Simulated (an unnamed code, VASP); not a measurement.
**One calculation of Al2GaP2, two programs**

The input INCAR:

```
SYSTEM = Al2GaP2
PREC = Accurate ; ENCUT = 600
EDIFF = 1E-6 ; ISMEAR = 0
SIGMA = 0.1 ; LREAL = .False.
LASPH = .True. ; NELM = 80
ALGO = Normal ; ISIF = 3
LWAVE = .False. ; LCHARG = .False.
GGA = PE ; IBRION = 2
NSW = 90 ; EDIFFG = -0.04
```

The input KPOINTS:

```
Automatic mesh
0
Gamma
  4 4 4
  0 0 0
```

File POSCAR:

```
Al2GaP2
1.0
    3.8679117400      0.0000000000      0.0000000000
    0.0000000000      3.8679117400      0.0000000000
    0.0000000000      0.0000000000      6.7795444000
Al Ga P
2 1 2
Direct
    0.0000000000      0.0000000000      0.4773570600
    0.5000000000      0.5000000000      0.1365541200
    0.5000000000      0.5000000000      0.4032638800
    0.0000000000      0.0000000000      0.0519095700
    0.5000000000      0.5000000000      0.8507358800
```

Input for the unnamed code:

```yaml
crystal:
  lattice:
    - [3.86791174, 0.0, 0.0]
    - [0.0, 3.86791174, 0.0]
    - [0.0, 0.0, 6.7795444]
  atoms:
    - { symbol: Al, position: [0.0, 0.0, 0.47735706] }
    - { symbol: Al, position: [0.5, 0.5, 0.13655412] }
    - { symbol: Ga, position: [0.5, 0.5, 0.40326388] }
    - { symbol: P, position: [0.0, 0.0, 0.05190957] }
    - { symbol: P, position: [0.5, 0.5, 0.85073588] }
basis:
  ecutwfc: 420
kpoints:
  mp_grid: { grid: [4, 4, 4] }
hamiltonian:
  xc: pbe
scf:
  occupations: { method: gaussian, width: 0.1 }
  lower_state_search: "off"
output:
  forces: true
  stress: true
  eigenvalues: true
relax:
  adjacent_minimum: "off"
  f_tol: 0.04
  max_steps: 70
  cell: { stress_tol: 0.4 }
```

Alike in both runs: task relaxation of cell and atoms; functional PBE; k mesh 4 × 4 × 4; occupations gaussian, width 0.1 eV; no spin polarisation.

|  | VASP | unnamed code |
| --- | --- | --- |
| version | VASP 6.6.1 | unnamed code |
| potentials or method | VASP PAW PBE potentials, release 64 (Al, Ga_d, P), cutoff 600 eV | scalar-relativistic, plane waves, PAW |
| valence electrons in the cell | 29 | 29 |

```csv
,VASP,unnamed code,unnamed code less VASP
"gap on the k mesh at the Fermi level, each at its own relaxed structure (eV)",none,none,-
relaxed volume (Å³/atom),19.97,19.98,+0.006
relaxed cell length with the largest relative difference (Å),3.367,3.367,+0.0008
```

A gap of «none» marks a metal or a gap that the smearing closes.

The k mesh is coarse, so the values compare programs but aren't converged. Noted on VASP's run: too few bands were computed for a metal, which may touch its energy and stress.

How long it took:

- unnamed code: 84 s of wall time on 1 thread of an Arm Neoverse V1, started by `dft run input.yaml --threads 1 --pin off --max-ram 2560MiB --backend cpu --events-out ev --progress --plain --runs-dir out`.

Each time is that of a single run on a shared host, so it is rough. The unnamed code's time covers its whole relaxation, of 17 steps. The unnamed code was a development build. These times show the scale of the cost.

Refining the calculation:

The output of the VASP run above holds a warning:

```
Your highest band is occupied at some k-points! Unless you are
performing a calculation for an insulator or semiconductor, without
unoccupied bands, you have included TOO FEW BANDS!! Please increase
the parameter NBANDS in file INCAR to ensure that the highest band
is unoccupied at all k-points. It is always recommended to include
a few unoccupied bands to accelerate the convergence of
molecular-dynamics runs (even for insulators or semiconductors),
since the presence of unoccupied bands improves wavefunction
prediction and helps to suppress 'band-crossings'.
```

With 18 bands the highest one wasn't always empty. A run without an empty band can't tell whether further states should be occupied, and if they should, its results are off.

The run was repeated with this line in the INCAR, and nothing else changed:

```
NBANDS = 26
```

The warning no longer appears.

|  | first run | second run |
| --- | --- | --- |
| relaxed volume per atom (Å³) | 19.97 | 19.96 |
| relaxed length of the first cell vector (Å) | 3.367 | 3.365 |

Here the values hardly move, which could only be known by checking.

Both runs used VASP 6.6.1, the later one in a build with local bug fixes.
